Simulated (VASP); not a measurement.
Mg:

```
Mg
1.0
     2.41228    0.00000    0.00000
    -1.20614    2.08910    0.00000
     0.00000    0.00000    2.23070
Mg
1
Direct
  0.00000 0.00000 0.00000
```

This isn't the form of Mg at room conditions, which is hcp.

Base run:

| Quantity | Value |
| --- | --- |
| Program | VASP 6.6.1 |
| Functional | PBEsol |
| Potentials or basis | VASP PAW PBE potentials, release 64 (Mg_sv) |
| Cutoff | 750 eV |
| k mesh | 18 × 18 × 17 |
| Occupations | fermi-dirac, width 0.1 eV |
| Spin | no spin polarisation |

Its results: band gap on the k mesh zero (bands 5 and 6 overlap by 6.58 eV); pressure 98.7 GPa.

The run is repeated on the same cell with these changes: cutoff from 750 eV to 600 eV. What comes out?

Band gap on the k mesh zero (bands 5 and 6 overlap by 6.55 eV); pressure 99.7 GPa.

Caveats: the cell stands under pressure; the PAW data sets were made with another functional, which shifts forces and pressure a little; the cutoff is under 1.25 times the usual one of these potentials, so pressure, stress and relaxed cells hold a basis-set (Pulay) error (at least some runs).

A second look at the settings:

A setting needs another look in one of the VASP runs behind these results (Mg, PBEsol, 18×18×17 mesh, Mg_sv). ENCUT = 600 eV leaves little margin over the default cutoff (ENMAX) of the Mg_sv potential. An incomplete basis shows most in the stress, where it acts as a false pressure (Pulay stress), and so also in a relaxed cell. The usual choice for stresses is about 1.3 times the largest ENMAX.

The run was repeated with this line in the INCAR, and nothing else changed:

```
ENCUT = 650
```

|  | first run | second run |
| --- | --- | --- |
| pressure (GPa) | 99.65 | 98.79 |

With the change the pressure falls by 0.86 GPa. As far as this setting goes, the second run's values are the better ones. The other settings and the input cell are as before, and weren't tested.

Both runs used VASP 6.6.1, the later one in a build with local bug fixes that don't change this comparison. The second took 12 s on one core of an Intel Xeon 6975P-C, on a shared host.

The runs were started with:

```sh
cat potpaw_PBE.64/Mg_sv/POTCAR > POTCAR
mpirun -np 1 vasp_std > vasp.out
```
